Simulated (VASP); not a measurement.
Write the native input for VASP 6.6.1 that does the following.

```
Task                : relaxation of cell and atoms
Functional          : PBE
Potentials or basis : VASP PAW PBE potentials, recommended
Cutoff              : 200 eV
k mesh              : 8 × 8 × 8
Occupations         : gaussian, width 0.02 eV
Spin                : no spin polarisation
Potential folders   : Sn Sn_d
```

The structure of Sn lies in POSCAR:

```
Sn                                      
1.0
   -0.0000000000      3.1502469048      3.1502469048
    3.1502469048      0.0000000000      3.1502469048
    3.1502469048      3.1502469048      0.0000000000
  Sn            
     2
Direct
     0.0000000000000000    0.0000000000000000    0.0000000000000000
     0.2500000000000000    0.2500000000000000    0.2500000000000000
```

These files were run (other wordings do the same):

INCAR

```
  ALGO = Fast
  EDIFF = 1E-7
  EDIFFG = -0.002
  ENCUT = 200
  GGA = PE
  IBRION = 2
  ISIF = 3
  ISMEAR = 0
  LASPH = True
  LCHARG = False
  LREAL = False
  LWAVE = False
  NELM = 100
  NSW = 80
  PREC = Accurate
  SIGMA = 0.02
```

KPOINTS

```
k-points
0
Gamma
  8 8 8
```

Potentials or basis: VASP PAW PBE potentials, recommended.

Launch:

```sh
$ cat potpaw_PBE.64/Sn_d/POTCAR > POTCAR
$ mpirun -np 1 vasp_std > vasp.out
```

Results of the run:

| Item | Value |
| --- | --- |
| Relaxed volume | 29.88 Å³/atom |
| Relaxed cell | a = 4.388 Å, b = 4.388 Å, c = 4.388 Å, α = 60.00°, β = 60.00°, γ = 60.00° |
| Space group after relaxing | Fd-3m (No. 227) |
| Energy gained by relaxing | 35.6 meV/atom |
| Ionic steps | 18 |
| Pressure after relaxing | 0.0 GPa |

Run time: 2.8 min on 1 thread of AMD EPYC 7R43 64-Core Processor (Zen 3), with other jobs on the host, peak memory 0.1 GiB.

Checking the settings:

A setting needs another look in the VASP run above. ENCUT = 200 eV lies below the default cutoff (ENMAX) of the Sn_d potential. An incomplete basis shows most in the stress, where it acts as a false pressure (Pulay stress), and so also in a relaxed cell. The usual choice for stresses is about 1.3 times the largest ENMAX.

So the calculation was run again with this line in the INCAR, and nothing else changed:

```
ENCUT = 320
```

|  | first run | second run |
| --- | --- | --- |
| relaxed volume per atom (Å³) | 29.88 | 36.57 |
| relaxed length of the first cell vector (Å) | 4.388 | 4.694 |

With the change the relaxed volume per atom grows by 6.69 Å³ (22 %). As far as this setting goes, the second run's values are the better ones. But the second run ends far from its input cell, whose plane waves it kept, so it should be relaxed again from there. The other settings and the input cell are as before, and weren't tested.

Both runs used VASP 6.6.1, the later one in a build with local bug fixes that don't change this comparison. The second took 59 s on one core of an Intel Xeon Platinum 8375C, on a shared host.
